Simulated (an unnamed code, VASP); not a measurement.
# Cross-check of SnTeS between VASP and the unnamed code, part 2 of 2

Aim: how closely do two programs agree when they are given the same cell, functional and k mesh? Of the first pair: The structure shown is the start of the unnamed-code relaxation below; VASP solves that cell, so the two are compared at the walk's first step.

VASP 6.6.1 and the unnamed code.

So far. Step 3 (VASP: single point, LDA, start cell, pair 1): The run ends at a pressure of 1.06 GPa, with forces up to 2.6 eV/Å.

### 6. VASP: single point, LDA, start cell, pair 2

Level of this step: LDA; plane waves and PAW (Sn_d, S, Te) (VASP).

The same cell, functional (in two slightly different forms), mesh and smearing now go to VASP, with its own data sets.

INCAR reads:

```
SYSTEM = SnTeS
PREC = Accurate
ENCUT = 400
EDIFF = 1E-06
NELM = 120
ISMEAR = 0
SIGMA = 0.1
LREAL = .FALSE.
ALGO = Normal
GGA = CA
NBANDS = 19
LORBIT = 11
LWAVE = .FALSE.
LCHARG = .FALSE.
ISIF = 2
LDIPOL = .TRUE.
IDIPOL = 3
DIPOL = 0.5 0.5 0.332
LVHAR = .TRUE.
LASPH = .TRUE.
GGA_COMPAT = .FALSE.
NELMDL = -8
KPAR = 2
```

POSCAR reads:

```
SnTeS
1.0
    3.7967640000      0.0000000000      0.0000000000
   -1.8983820000      3.2880940000      0.0000000000
    0.0000000000      0.0000000000     30.0000000000
Sn S Te
1 1 1
Direct
    0.0000000000      0.0000000000      0.3374487333
    0.3333333840      0.6666667680      0.3842953667
    0.6666666160      0.3333332320      0.2749225667
```

KPOINTS reads:

```
Automatic mesh
0
Gamma
12 12 1
0 0 0
```

PAW data sets: Sn_d, S and Te (LDA family, release 64).

On the command line:

```
$ mpirun -np 2 vasp_std
```

Some long numbers in the logs are rounded to 6 decimals here.

Log:

```text
[... set-up lines as in an earlier step ...]
 entering main loop
       N       E                     dE             d eps       ncg     rms          rms(c)
DAV:   1     0.160329196264E+03    0.16033E+03   -0.93454E+03   866   0.840E+02
DAV:   2     0.439702203405E+01   -0.15593E+03   -0.15276E+03   966   0.209E+02
DAV:   3    -0.131090028834E+02   -0.17506E+02   -0.17373E+02   966   0.831E+01
DAV:   4    -0.136039244684E+02   -0.49492E+00   -0.49409E+00  1026   0.167E+01
[...]
DAV:  26    -0.132763225240E+02   -0.23938E-05   -0.12332E-07   726   0.133E-03    0.153E-03
DAV:  27    -0.132763235880E+02   -0.10640E-05   -0.23573E-08   750   0.625E-04    0.144E-03
DAV:  28    -0.132763239815E+02   -0.39354E-06   -0.11581E-08   690   0.467E-04
   1 F= -.13276324E+02 E0= -.13272956E+02  d E =-.673612E-02
```

Parts of OUTCAR (step 6):

```text
  Total       -0.0100284     -0.0100284      0.1070996      0.0000000      0.0000000     -0.0000000
  in kB       -0.0429008     -0.0429008      0.4581624      0.0000000      0.0000000     -0.0000000
  external PRESSURE =       0.1241203 kB  Pullay stress =       0.0000000 kB

 POSITION                                       TOTAL-FORCE (eV/Angst)
 -----------------------------------------------------------------------------------
      0.00000      0.00000     10.12346        -0.000000      0.000000      0.029375
      0.00000      2.19206     11.52886         0.000000      0.000000      0.022876
      1.89838      1.09603      8.24768        -0.000000      0.000000     -0.052251
 -----------------------------------------------------------------------------------
    total drift:                               -0.000000     -0.000072     -0.002388

  FREE ENERGIE OF THE ION-ELECTRON SYSTEM (eV)
  ---------------------------------------------------
  free  energy   TOTEN  =       -13.2763239815 eV

  energy  without entropy=      -13.2695878629  energy(sigma->0) =      -13.27295592

[... 3 further parts left out ...]
[key lines of the parts left out:]
E-fermi :  -2.8627
```

The run ends at a pressure of 0.01 GPa, with forces up to 0.052 eV/Å.

### 7. Differences

What differs besides the data sets and the points named for the pairs above, as far as they apply: the data sets hold 36 valence electrons in the unnamed code (on its default PAW (the set named soft_2) files) and 26 in VASP; the cutoff is 420 eV in the unnamed code and 400 eV in VASP. Total energies have different zeros and are not compared.

Forces (eV/Å; atoms numbered as in POSCAR):

```tsv
atom	unnamed code x, y, z	VASP x, y, z
Sn1	0.000, 0.000, 0.022	0.000, 0.000, 0.029
S2	0.000, 0.000, 0.013	0.000, 0.000, 0.023
Te3	0.000, 0.000, -0.034	0.000, 0.000, -0.052
```

The forces differ by 7.4 meV/Å r.m.s., which is 34.5 % of the r.m.s. force of 0.021 eV/Å (both taken over all components). With vacuum in the cell, a pressure given here is an average over mostly empty space and none of the material.

### 8. The unnamed code: relaxation, LDA

This run makes the geometry at which the two programs are then compared.

The structure compared here is the end of the unnamed-code relaxation.

input.yaml reads:

```yaml
crystal:
  lattice:
    - [3.7904560183, 0.0, 0.0]
    - [-1.8952280091, 3.2826312038, 0.0]
    - [0.0, 0.0, 30.0]
  atoms:
    - { symbol: Sn, position: [0.0, 0.0, 0.3375426775] }
    - { symbol: S, position: [0.3333333333, 0.6666666667, 0.3844692113] }
    - { symbol: Te, position: [0.6666666667, 0.3333333333, 0.2746547779] }
  periodic: [true, true, false]
kpoints:
  mp_grid: { grid: [12, 12, 1] }
hamiltonian:
  xc: lda
scf:
  occupations: { method: methfessel_paxton, width: 0.15 }
output:
  forces: true
  stress: true
  eigenvalues: true
  write_density: true
  write_potential: true
  elf: true
  volumetric_format: npy
relax:
  adjacent_minimum: "off"
  f_tol: 0.001
  max_steps: 60
  cell: { stress_2d_tol: 0.002 }
```

On the command line:

```
$ dft run input.yaml --threads 8 --pin off --max-ram 14336MiB --backend cpu --events-out ev --progress --plain --runs-dir out
```

Log:

```text
[...]
Crystal: 3 atoms, lattice volume = 373.280 Å³
Basis set: ecut = 420 eV, 7301 PW (Γ)
Bands: 22, of which v1, the nominal top of the filled ones, is band 18 counted from 1 (17 counted from 0)
Symmetry: 6 space group operations
[...]
k-points: 19 of 144 (time reversal used)
[...]
° read free of the cell's end (the report's vacuum.weakly_bound_levels)
--- Relaxed structure (4 steps of the walk, 3 accepted, 1 SCFs on fresh bases) ---
[...]
cell:  # Å, volume = 373.0725 Å³
    - [3.789402, -2.8859389117452923e-11, 0]
    - [-1.894701, 3.281718, 0]
    - [0, 0, 30.0]
  atoms:
    - { symbol: Sn, position: [0, 0, 0.337556] }
    - { symbol: S, position: [0.333333, 0.666667, 0.384485] }
    - { symbol: Te, position: [0.666667, 0.333333, 0.274625] }
[key lines of the parts left out:]
SCF converged after 7 iterations
Free energy (F): -13576.561434 eV
Fermi energy:    -5.280231 eV
P = ½ c Tr σ = -0.0001 N/m
```

It took 13 s on 8 threads of Arm Neoverse V2, shared host.

### 9. VASP: single point, LDA, relaxed cell, pair 3

The same cell, functional (in two slightly different forms), mesh and smearing now go to VASP, with its own data sets.

INCAR: that of step 6 with these lines changed.

```diff
@@ -5,4 +5,4 @@
 NELM = 120
-ISMEAR = 0
-SIGMA = 0.1
+ISMEAR = 1
+SIGMA = 0.15
 LREAL = .FALSE.
```

POSCAR reads:

```
SnTeS
1.0
    3.7894017618      0.0000000000      0.0000000000
   -1.8947008809      3.2817181909      0.0000000000
    0.0000000000      0.0000000000     30.0000000000
Sn S Te
1 1 1
Direct
    0.0000000000      0.0000000000      0.3375562753
    0.3333333333      0.6666666667      0.3844852149
    0.6666666667      0.3333333333      0.2746251765
```

KPOINTS is that of step 6.

On the command line:

```
$ mpirun -np 2 vasp_std
```

Log:

```text
[... set-up lines as in an earlier step ...]
 entering main loop
       N       E                     dE             d eps       ncg     rms          rms(c)
DAV:   1     0.165734334602E+03    0.16573E+03   -0.94328E+03   874   0.840E+02
DAV:   2     0.508134047010E+01   -0.16065E+03   -0.15674E+03   950   0.214E+02
DAV:   3    -0.130879901853E+02   -0.18169E+02   -0.18000E+02   979   0.832E+01
DAV:   4    -0.135985961816E+02   -0.51061E+00   -0.50937E+00  1050   0.165E+01
[...]
DAV:  28    -0.132738002452E+02   -0.13033E-05   -0.34655E-08   694   0.110E-03    0.224E-03
DAV:  29    -0.132738012558E+02   -0.10106E-05   -0.47623E-08   739   0.107E-03    0.214E-03
DAV:  30    -0.132738017478E+02   -0.49204E-06   -0.11150E-08   700   0.529E-04
   1 F= -.13273802E+02 E0= -.13272875E+02  d E =-.277952E-02
```

Parts of OUTCAR (step 9):

```text
  Total        0.0339509      0.0339509      0.0227814      0.0000000     -0.0000000     -0.0000000
  in kB        0.1458036      0.1458036      0.0978357      0.0000000     -0.0000000     -0.0000000
  external PRESSURE =       0.1298143 kB  Pullay stress =       0.0000000 kB

 POSITION                                       TOTAL-FORCE (eV/Angst)
 -----------------------------------------------------------------------------------
      0.00000      0.00000     10.12669         0.000000     -0.000000      0.006923
     -0.00000      2.18781     11.53456         0.000000     -0.000000      0.009686
      1.89470      1.09391      8.23876        -0.000000      0.000000     -0.016609
 -----------------------------------------------------------------------------------
    total drift:                               -0.000000     -0.000000     -0.002256

  FREE ENERGIE OF THE ION-ELECTRON SYSTEM (eV)
  ---------------------------------------------------
  free  energy   TOTEN  =       -13.2738017478 eV

  energy  without entropy=      -13.2710222250  energy(sigma->0) =      -13.27287524

[... 1 part as in an earlier step ...]

[... 2 further parts left out ...]
[key lines of the parts left out:]
E-fermi :  -2.8326
```

The run ends at a pressure of 0.01 GPa, with forces up to 0.017 eV/Å.

### 10. Side by side

What differs besides the data sets and the points named for the pairs above, as far as they apply: the data sets hold 36 valence electrons in the unnamed code (on its default PAW (the set named soft_2) files) and 26 in VASP. Total energies have different zeros and are not compared.

At this near-relaxed geometry the largest component of a force difference is 17 meV/Å. With vacuum in the cell, a pressure given here is an average over mostly empty space and none of the material.

### 11. Outcome

```json
{
 "r.m.s. force difference (single point, LDA, start cell, pair 1)": "2.4 % of the r.m.s. force",
 "r.m.s. force difference (single point, LDA, start cell, pair 2)": "7.4 meV/Å",
 "r.m.s. force difference (single point, LDA, relaxed cell, pair 3)": "6.8 meV/Å"
}
```

In words: The r.m.s. force difference is 2.4 % of the r.m.s. force (single point, LDA, start cell, pair 1), within the 3 % picked in this series as the mark of a large difference. The data sets hold unlike numbers of valence electrons (36 in the unnamed code and 26 in VASP), so part of the differences comes from the potentials. 3 further runs of this series are not shown here. Such differences can come from data sets, numerical settings and the points named under the comparisons, not from the functional's error against experiment.

[Lines on the potential files, build, host, timing and source positions are cut from VASP's logs without a mark.]

[Logs are printed without paths, hosts, clocks, repeated set-up lines and the standing remarks that a program may print on its own settings, such as how far it seeks lower states.]

[Hosts, paths, dates, database ids (printed as entryN), source tags and the programs' standing remarks are cut or masked in the printed files.]
